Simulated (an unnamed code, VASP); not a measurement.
## Cross-check of Ge between VASP and the unnamed code

Aim: how closely do two programs agree when they are given the same cell, functional and k mesh? The cell is taken from a series of runs on this material, whose earlier steps may have relaxed, scaled, displaced or heated it; both programs get it as it stands.

Method: plane waves, with VASP 6.6.1 beside it; PBE, in the unnamed code.

### 1. The starting structure

The cell holds 2 atoms: 2 Ge. Its edges and angles: a = 4.003 Å, b = 4.033 Å, c = 25.160 Å, α = 90.0°, β = 90.0°, γ = 119.8°. Vacuum lies along c.

### 2. VASP: zone-centre phonons, PBE, pair 1

Second derivatives magnify differences that forces hide, and they need a tight electronic threshold.

Lines of VASP's logs that name or quote its potential files are left out.

The input, INCAR:

```
SYSTEM = Ge
PREC = Accurate
ENCUT = 500
EDIFF = 1E-08
NELM = 120
ISMEAR = 1
SIGMA = 0.2
LREAL = .FALSE.
ALGO = Normal
GGA = PE
NBANDS = 20
LORBIT = 11
LWAVE = .FALSE.
LCHARG = .FALSE.
ISIF = 2
LDIPOL = .TRUE.
IDIPOL = 3
DIPOL = 0.5 0.5 0.397
LVHAR = .TRUE.
IBRION = 8
LASPH = .TRUE.
GGA_COMPAT = .FALSE.
NELMDL = -8
KPAR = 2
```

The input, POSCAR:

```
Ge
1.0
    4.0030710029      0.0000000000      0.0000000000
   -2.0015355015      3.5017789714      0.0000000000
    0.0000000000      0.0000000000     25.1600000000
Ge
2
Direct
    0.3338002152      0.6676004302      0.4110730767
    0.6661997851      0.3323995700      0.3838394829
```

The input, KPOINTS:

```
Automatic mesh
0
Gamma
12 12 1
0 0 0
```

PAW data sets: Ge_d (PBE family, release 64).

The run is started by

```
$ mpirun -np 2 vasp_std
```

Numbers of over 12 decimals in the logs are rounded to 6 here.

Output:

```text
[banner, memory and clock lines left out]
running    2 mpi-ranks, on    1 nodes
 distrk:  each k-point on    1 cores,    2 groups
 distr:  one band on    1 cores,    1 groups

 POSCAR found type information on POSCAR Ge
 POSCAR found :  1 types and       2 ions
 LDA part: xc-table for (Slater+PW92), standard interpolation
 POSCAR, INCAR and KPOINTS ok, starting setup
 FFT: planning ... GRIDC
 FFT: planning ... GRID_SOFT
 FFT: planning ... GRID
 WAVECAR not read
 entering main loop
       N       E                     dE             d eps       ncg     rms          rms(c)
DAV:   1     0.155714108000E+03    0.15571E+03   -0.13994E+04  2064   0.140E+03
DAV:   2     0.862012929143E+01   -0.14709E+03   -0.14392E+03  2292   0.270E+02
DAV:   3    -0.752195865595E+01   -0.16142E+02   -0.16096E+02  2236   0.112E+02
DAV:   4    -0.820885759671E+01   -0.68690E+00   -0.68633E+00  2212   0.270E+01
DAV:   5    -0.824309858831E+01   -0.34241E-01   -0.34240E-01  2412   0.570E+00
DAV:   6    -0.824405479118E+01   -0.95620E-03   -0.95619E-03  2452   0.800E-01
DAV:   7    -0.824408288847E+01   -0.28097E-04   -0.28097E-04  2500   0.139E-01
DAV:   8    -0.824408420404E+01   -0.13156E-05   -0.13157E-05  2504   0.263E-02    0.289E+00
DAV:   9    -0.814477782841E+01    0.99306E-01   -0.47535E-02  2552   0.293E+00    0.171E+00
DAV:  10    -0.807733140036E+01    0.67446E-01   -0.14930E-01  2388   0.424E+00    0.175E-01
DAV:  11    -0.807675414093E+01    0.57726E-03   -0.19279E-02  2048   0.174E+00    0.917E-02
DAV:  12    -0.807573184300E+01    0.10223E-02   -0.15063E-03  2496   0.385E-01    0.522E-02
DAV:  13    -0.807547234409E+01    0.25950E-03   -0.40696E-04  1980   0.115E-01    0.225E-02
DAV:  14    -0.807543345533E+01    0.38889E-04   -0.14327E-04  2040   0.702E-02    0.167E-02
[...]
DAV:  20    -0.807625034171E+01   -0.10165E-04   -0.50461E-07  2352   0.113E-02    0.799E-04
DAV:  21    -0.807626493670E+01   -0.14595E-04   -0.58033E-07  1588   0.293E-03    0.309E-04
DAV:  22    -0.807626976811E+01   -0.48314E-05   -0.14227E-07  1844   0.173E-03    0.207E-04
DAV:  23    -0.807627142198E+01   -0.16539E-05   -0.31894E-08  1660   0.117E-03    0.169E-04
DAV:  24    -0.807627181979E+01   -0.39781E-06   -0.94924E-09  1800   0.117E-03    0.454E-05
DAV:  25    -0.807627189493E+01   -0.75141E-07   -0.90052E-11  1648   0.300E-04    0.222E-05
DAV:  26    -0.807627194987E+01   -0.54939E-07    0.16060E-11  1632   0.149E-04    0.473E-06
DAV:  27    -0.807627195674E+01   -0.68721E-08    0.66519E-10  1656   0.967E-05
   1 F= -.80762720E+01 E0= -.80758373E+01  d E =-.130398E-02
 Linear response reoptimize wavefunctions to high precision
DAV:   1    -0.807627196004E+01   -0.32969E-08    0.69139E-10  1548   0.633E-05
DAV:   2    -0.807627196000E+01    0.36380E-10    0.73268E-10  1364   0.374E-05
 Linear response DOF=           3
 Linear response progress:
  Degree of freedom:   1/  3
       N       E                     dE             d eps       ncg     rms          rms(c)
RMM:   1    -0.187006996572E+00   -0.18701E+00    0.72963E+00  3628   0.427E+01
RMM:   2    -0.194222286010E+00   -0.72153E-02   -0.16390E-02  4779   0.117E+00    0.744E-02
RMM:   3    -0.194456762077E+00   -0.23448E-03   -0.19487E-03  5239   0.441E-01    0.434E-02
RMM:   4    -0.194473066368E+00   -0.16304E-04   -0.22479E-04  5385   0.148E-01    0.631E-03
RMM:   5    -0.194488313277E+00   -0.15247E-04   -0.30411E-05  5706   0.577E-02    0.249E-03
RMM:   6    -0.194499804968E+00   -0.11492E-04   -0.14401E-06  5758   0.211E-02    0.902E-04
RMM:   7    -0.194504995768E+00   -0.51908E-05   -0.10613E-06  5856   0.903E-03    0.318E-04
RMM:   8    -0.194504258194E+00    0.73757E-06    0.85514E-08  5772   0.406E-03    0.214E-04
RMM:   9    -0.194504799029E+00   -0.54083E-06   -0.19554E-07  5884   0.186E-03    0.608E-05
RMM:  10    -0.194504966029E+00   -0.16700E-06   -0.35526E-08  5965   0.880E-04    0.328E-05
RMM:  11    -0.194505235374E+00   -0.26935E-06   -0.83962E-08  6263   0.404E-04    0.105E-05
RMM:  12    -0.194505372309E+00   -0.13693E-06   -0.74411E-08  5850   0.175E-04    0.708E-06
RMM:  13    -0.194505343530E+00    0.28779E-07   -0.41989E-08  5842   0.106E-04    0.316E-06
RMM:  14    -0.194505409734E+00   -0.66204E-07   -0.52917E-08  5985   0.831E-05    0.784E-06
RMM:  15    -0.194505384665E+00    0.25069E-07   -0.29268E-08  6056   0.558E-05    0.261E-06
RMM:  16    -0.194505370621E+00    0.14044E-07   -0.31690E-08  6073   0.431E-05    0.450E-07
RMM:  17    -0.194505369077E+00    0.15446E-08   -0.25313E-08  5997   0.358E-05    0.742E-07
 first order change of Fermi-energy  -0.19890E-03
 force on displaced ion       1 direction 1 : -11.317  -0.001   0.000
 Linear response progress:
  Degree of freedom:   2/  3
       N       E                     dE             d eps       ncg     rms          rms(c)
RMM:   1    -0.187111355811E+00   -0.18711E+00    0.72394E+00  2100   0.426E+01
RMM:   2    -0.194325684575E+00   -0.72143E-02   -0.16520E-02  2798   0.117E+00    0.743E-02
RMM:   3    -0.194556244523E+00   -0.23056E-03   -0.18994E-03  3045   0.436E-01    0.434E-02
RMM:   4    -0.194585785165E+00   -0.29541E-04   -0.22156E-04  3134   0.147E-01    0.584E-03
RMM:   5    -0.194599873168E+00   -0.14088E-04   -0.26488E-05  3285   0.570E-02    0.246E-03
RMM:   6    -0.194611035212E+00   -0.11162E-04   -0.18278E-06  3363   0.210E-02    0.807E-04
RMM:   7    -0.194614874643E+00   -0.38394E-05   -0.11176E-06  3364   0.886E-03    0.315E-04
RMM:   8    -0.194614586211E+00    0.28843E-06    0.87448E-08  3389   0.402E-03    0.192E-04
RMM:   9    -0.194615050517E+00   -0.46431E-06   -0.12408E-07  3372   0.179E-03    0.476E-05
RMM:  10    -0.194615195267E+00   -0.14475E-06    0.18891E-08  3411   0.877E-04    0.340E-05
RMM:  11    -0.194615442758E+00   -0.24749E-06   -0.16711E-08  3756   0.404E-04    0.130E-05
RMM:  12    -0.194615555040E+00   -0.11228E-06   -0.55749E-09  3496   0.146E-04    0.502E-06
RMM:  13    -0.194615538499E+00    0.16542E-07   -0.31167E-09  3205   0.103E-04    0.483E-06
RMM:  14    -0.194615541017E+00   -0.25181E-08   -0.36619E-09  3636   0.645E-05    0.605E-06
 first order change of Fermi-energy  -0.14225E-01
 force on displaced ion       1 direction 2 :   0.000 -10.941  -0.063
 Linear response progress:
  Degree of freedom:   3/  3
       N       E                     dE             d eps       ncg     rms          rms(c)
RMM:   1    -0.205449274416E+00   -0.20545E+00    0.87246E+00  1738   0.521E+01
RMM:   2    -0.201299542996E+00    0.41497E-02   -0.54975E-02  2822   0.476E+00    0.247E-01
RMM:   3    -0.197191190393E+00    0.41084E-02   -0.18854E-02  2900   0.146E+00    0.630E-02
RMM:   4    -0.197678558606E+00   -0.48737E-03   -0.32829E-03  3020   0.561E-01    0.467E-02
RMM:   5    -0.197740580605E+00   -0.62022E-04   -0.68245E-04  3389   0.238E-01    0.203E-02
RMM:   6    -0.197964278055E+00   -0.22370E-03   -0.75368E-05  3029   0.906E-02    0.107E-02
RMM:   7    -0.198164607676E+00   -0.20033E-03   -0.37547E-05  3427   0.424E-02    0.544E-03
RMM:   8    -0.198254912686E+00   -0.90305E-04   -0.17211E-05  3066   0.159E-02    0.268E-03
RMM:   9    -0.198277991186E+00   -0.23079E-04   -0.10566E-05  3565   0.885E-03    0.149E-03
RMM:  10    -0.198279202290E+00   -0.12111E-05   -0.66451E-06  3007   0.616E-03    0.742E-04
RMM:  11    -0.198278169560E+00    0.10327E-05   -0.30358E-06  3179   0.354E-03    0.401E-04
RMM:  12    -0.198273528451E+00    0.46411E-05   -0.53416E-07  3029   0.221E-03    0.192E-04
RMM:  13    -0.198269292914E+00    0.42355E-05   -0.26141E-07  3017   0.152E-03    0.827E-05
RMM:  14    -0.198267230007E+00    0.20629E-05   -0.31078E-08  3572   0.601E-04    0.391E-05
RMM:  15    -0.198266356342E+00    0.87367E-06    0.94982E-09  3037   0.361E-04    0.216E-05
RMM:  16    -0.198266511171E+00   -0.15483E-06   -0.15712E-08  3055   0.261E-04    0.164E-05
RMM:  17    -0.198266846678E+00   -0.33551E-06    0.43268E-09  3421   0.137E-04    0.824E-06
RMM:  18    -0.198267501171E+00   -0.65449E-06   -0.85220E-09  3361   0.111E-04    0.722E-06
RMM:  19    -0.198267701699E+00   -0.20053E-06    0.68512E-10  3080   0.985E-05    0.442E-06
RMM:  20    -0.198268020727E+00   -0.31903E-06   -0.90538E-09  3480   0.673E-05    0.955E-07
RMM:  21    -0.198268046240E+00   -0.25514E-07   -0.78985E-09  3434   0.377E-05    0.835E-07
RMM:  22    -0.198268072366E+00   -0.26125E-07   -0.79175E-09  3284   0.403E-05    0.920E-07
RMM:  23    -0.198268078216E+00   -0.58508E-08   -0.31554E-09  3339   0.354E-05    0.199E-07
 first order change of Fermi-energy  -0.14554E+00
 force on displaced ion       1 direction 3 :   0.000  -0.067  -3.894
 Linear response finished
```

Parts of OUTCAR (step 2):

```text
ion  position               nearest neighbor table
   1  0.334  0.668  0.411-   2 2.42   2 2.42   2 2.43
   2  0.666  0.332  0.384-   1 2.42   1 2.42   1 2.43

  LATTYP: Found a base centered orthorhombic cell.
 ALAT       =     4.0030710029
 B/A-ratio  =     1.7495462703
 C/A-ratio  =     6.2851745527

 Subroutine GETGRP returns: Found  4 space group operations
 (whereof  2 operations were pure point group operations)

The static configuration has the point symmetry C_1h.
 The point group associated with its full space group is C_2h.

 Found     43 irreducible k-points:

   k-points           NKPTS =     43   k-points in BZ     NKDIM =     43   number of bands    NBANDS=     20

   dimension x,y,z NGX =    30 NGY =   30 NGZ =  192
   dimension x,y,z NGXF=    60 NGYF=   60 NGZF=  384

   ENCUT  =  500.0 eV  36.75 Ry    6.06 a.u.   7.30  7.35 45.87*2*pi/ulx,y,z

   NELECT =      28.0000    total number of electrons

 k-points in reciprocal lattice and weights: Automatic mesh
   0.00000000  0.00000000  0.00000000       0.007
   0.08333333  0.00000000  0.00000000       0.028
   0.16666667  0.00000000  0.00000000       0.028
   0.25000000  0.00000000  0.00000000       0.028
   0.33333333  0.00000000  0.00000000       0.028
   0.41666667  0.00000000  0.00000000       0.028
   0.50000000  0.00000000  0.00000000       0.014
   0.00000000  0.08333333  0.00000000       0.014
   0.08333333  0.08333333  0.00000000       0.028
[...]
0.16666667  0.41666667  0.00000000       0.014
   0.00000000  0.50000000  0.00000000       0.007

 dipolmoment           0.000000      0.000000      0.000000 electrons x Angstroem

 average (electrostatic) potential at core
       1 -82.3320       2 -82.3320

  Total        0.3927962      0.0938278     -0.0306289     -0.0000000     -0.0004975      0.0000000
  in kB        1.7843713      0.4262354     -0.1391390     -0.0000000     -0.0022600      0.0000000
  external PRESSURE =       0.6904893 kB  Pullay stress =       0.0000000 kB

  energy-cutoff  :      500.00
  volume of cell :      352.69
      direct lattice vectors                 reciprocal lattice vectors
     4.003071003  0.000000000  0.000000000     0.249808210  0.142784569  0.000000000
    -2.001535501  3.501778971  0.000000000     0.000000000  0.285569137  0.000000000
     0.000000000  0.000000000 25.160000000     0.000000000  0.000000000  0.039745628

 POSITION                                       TOTAL-FORCE (eV/Angst)
 -----------------------------------------------------------------------------------
      0.00000      2.33779     10.34260         0.000000     -0.000661      0.000526
      2.00154      1.16399      9.65740        -0.000000      0.000661     -0.000526
 -----------------------------------------------------------------------------------
    total drift:                               -0.000000      0.000000     -0.000049

 Eigenvectors and eigenvalues of the dynamical matrix
 ----------------------------------------------------

   1 f  =    8.728355 THz    54.841873 2PiTHz  291.146589 cm-1    36.097560 meV
             X         Y         Z           dx          dy          dz
      0.000000  2.337789 10.342599    -0.707107    0.000000    0.000000
      2.001536  1.163990  9.657401     0.707107   -0.000000   -0.000000

   2 f  =    8.582573 THz    53.925895 2PiTHz  286.283813 cm-1    35.494653 meV
             X         Y         Z           dx          dy          dz
      0.000000  2.337789 10.342599     0.000000    0.707077    0.006525
      2.001536  1.163990  9.657401    -0.000000   -0.707077   -0.006525

   3 f  =    5.119665 THz    32.167801 2PiTHz  170.773627 cm-1    21.173222 meV
             X         Y         Z           dx          dy          dz
      0.000000  2.337789 10.342599     0.000000    0.006525   -0.707077
      2.001536  1.163990  9.657401    -0.000000   -0.006525    0.707077

   4 f  =    0.000000 THz     0.000001 2PiTHz    0.000003 cm-1     0.000000 meV
             X         Y         Z           dx          dy          dz
      0.000000  2.337789 10.342599    -0.052725   -0.108327   -0.696768
      2.001536  1.163990  9.657401    -0.052725   -0.108327   -0.696768

   5 f  =    0.000000 THz     0.000000 2PiTHz    0.000001 cm-1     0.000000 meV
             X         Y         Z           dx          dy          dz
      0.000000  2.337789 10.342599    -0.403579   -0.568320    0.118896
      2.001536  1.163990  9.657401    -0.403579   -0.568320    0.118896

   6 f/i=    0.000000 THz     0.000001 2PiTHz    0.000004 cm-1     0.000000 meV
             X         Y         Z           dx          dy          dz
      0.000000  2.337789 10.342599    -0.578225    0.406543   -0.019451
      2.001536  1.163990  9.657401    -0.578225    0.406543   -0.019451

 ELASTIC MODULI CONTR FROM IONIC RELAXATION (kBar)
 Direction    XX          YY          ZZ          XY          YZ          ZX
 --------------------------------------------------------------------------------
 XX        -319.3406   -283.4295   -305.9607      0.0000    -18.3981      0.0000
 YY        -283.4295   -320.6434   -307.4106      0.0000     14.0529     -0.0000
 ZZ        -305.9607   -307.4106   -311.7510      0.0000     -1.8588      0.0000
 XY           0.0000      0.0000      0.0000    -17.9552     -0.0000    -20.1578
 YZ         -18.3981     14.0529     -1.8588     -0.0000    -14.4211      0.0000
 ZX           0.0000     -0.0000      0.0000    -20.1578      0.0000    -22.6307
 --------------------------------------------------------------------------------

 vacuum level on the upper side and lower side of the slab         1.175         1.175
```

The gap is read on the k-mesh alone, so it is an upper bound where the band edges lie off the mesh. Energies printed during the response cycles are not total energies of the cell. The gap is under twice the smearing width, so the edge states are partly filled and the run can't tell a small gap from a semimetal. Methfessel-Paxton smearing is not meant for a cell with a gap.

### Rerun: the dipole correction in a response run

The input of VASP's phonon run in step 2 combines linear response (IBRION = 8) with the dipole correction (LDIPOL). VASP doesn't warn of that, but in this version the combination can spoil the modes that move atoms along the normal.

The rerun leaves the dipole correction out. Changes to INCAR:

```diff
-LDIPOL = .TRUE.
-IDIPOL = 3
-DIPOL = 0.5 0.5 0.397
-LVHAR = .TRUE.
-KPAR = 2
+KPAR = 4
```

KPAR shares the k points among the ranks. The runs of the test:

| run | LDIPOL |
| --- | --- |
| first run | on |
| rerun | off |
| finite displacements | on |

The modes in cm⁻¹, with imaginary ones negative and each column sorted, so that a row need not be the same vibration throughout:

| no. | first run | rerun | finite displacements |
| --- | --- | --- | --- |
| 1 | 0.0 | 0.0 | 0.0 |
| 2 | 0.0 | 0.0 | 0.0 |
| 3 | 0.0 | 0.0 | 0.0 |
| 4 | 170.8 | 169.9 | 169.9 |
| 5 | 286.3 | 286.3 | 286.3 |
| 6 | 291.1 | 291.1 | 288.1 |

Finite displacements (IBRION = 6) are an independent check, and do work with the dipole correction. Row by row, the rerun and that check differ by at most 3.1 cm⁻¹. Differences are taken before rounding. The first run was on 2 MPI ranks of Intel Xeon Platinum 8375C at 2.90GHz (Ice Lake), shared host. The new runs used another build of VASP 6.6.1, on 4 MPI ranks of AMD EPYC (Zen 4) in a virtual machine, shared host.

Row by row, the first run and the rerun differ by at most 0.9 cm⁻¹. The other numbers above are still those of the first settings.

(Part 1 of 2 ends here.)

[Lines on the potential files, build, host, timing and source positions are cut from VASP's logs without a mark.]

[Logs are printed without paths, hosts, clocks, repeated set-up lines and the standing remarks that a program may print on its own settings, such as how far it seeks lower states.]

[Hosts, paths, dates, database ids (printed as entryN), source tags and the programs' standing remarks are cut or masked in the printed files.]

[VASP runs that did not converge can be left out without a line of their own.]
